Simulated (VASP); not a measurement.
The system is Ga2PN.

```
Ga N P
1.0
     0.00000   -2.48966   -2.48966
    -2.48966    0.00000   -2.48966
     2.48966    2.48966   -4.97931
Ga N P
2 1 1
Direct
  0.50000 0.50000 0.50000
  0.00000 0.00000 0.00000
  0.87500 0.87500 0.37500
  0.37500 0.37500 0.87500
```

The cell comes from a database or a generator and needn't be the stable form of this composition.

| Property | Result |
| --- | --- |
| Program | VASP 6.6.1 |
| Task | relaxation of cell and atoms |
| Functional | LDA |
| Potentials or basis | VASP PAW LDA potentials, recommended |
| Cutoff | 300 eV |
| k mesh | 4 × 4 × 4 |
| Occupations | gaussian, width 0.02 eV |
| Spin | no spin polarisation |

At the start: pressure -5.0 GPa; volume 15.43 Å³/atom.

**Question.** How do energy, volume and symmetry change on relaxing?

**Answer.** After 15 steps the energy has fallen by 217.5 meV/atom and the volume is 14.51 Å³/atom (-6.0 %); space group R3m (No. 160).

Step by step:
```tsv
step	energy change (eV)	largest force (eV/Å)	pressure (GPa)	volume (Å³)
1	0.0000	3.7744	-4.95	61.73
2	-0.8087	0.9516	2.53	57.56
3	-0.8106	0.9966	3.42	57.34
4	-0.8433	0.2725	-3.65	59.50
5	-0.8534	0.2795	-1.54	58.75
6	-0.8688	0.1671	-0.07	58.07
7	-0.8688	0.1803	0.00	58.03
8	-0.8698	0.0774	0.26	57.95
9	-0.8699	0.0506	0.15	57.97
10	-0.8701	0.0144	-0.09	58.06
11	-0.8701	0.0152	-0.03	58.05
12	-0.8701	0.0126	-0.04	58.05
13	-0.8701	0.0123	-0.09	58.05
14	-0.8701	0.0161	-0.04	58.05
15	-0.8701	0.0087	0.09	58.04
```

Final structure:
```xyz
4
Lattice="0.0000 -2.4272 -2.4272 -2.4272 0.0000 -2.4272 2.4748 2.4748 -4.9020" Properties=species:S:1:pos:R:3 pbc="T T T"
Ga   -0.0861   -0.0861   -4.7682
Ga   -2.2974   -2.2974   -4.9841
N    -1.1933   -1.1933   -6.0882
P     1.2331    1.2331   -6.0874
```

Caveat: the k mesh is coarse (spacing up to 0.52 Å⁻¹), so the values aren't converged.

The LDA cell relaxation behind this (4 atoms in its input) needed 28 s (wall time) on one MPI rank of Intel Xeon 6975P-C (Granite Rapids). The command was `mpirun -np 1 vasp_std > vasp.out`. The host was shared, so the time is rough.

Refining the calculation:

There is a fault in the input of the VASP run above. ENCUT = 300 eV lies below the default cutoff (ENMAX) of the N potential. An incomplete basis shows most in the stress, where it acts as a false pressure (Pulay stress), and so also in a relaxed cell. The usual choice for stresses is about 1.3 times the largest ENMAX.

So the calculation was run again with this line in the INCAR, all else as before:

```
ENCUT = 520
```

|  | first run | second run |
| --- | --- | --- |
| relaxed volume per atom (Å³) | 14.51 | 15.23 |
| relaxed length of the first cell vector (Å) | 3.433 | 3.491 |
| relaxed length of the third cell vector (Å) | 6.023 | 6.115 |

With the change the relaxed volume per atom grows by 0.72 Å³ (5.0 %). As far as this setting goes, the second run's values are the better ones. The other settings and the input cell are as before, and weren't tested.

Both runs used VASP 6.6.1, the later one in a build with local bug fixes that don't change this comparison. The second took 131 s on one core of an Intel Xeon Platinum 8259CL, on a shared host.
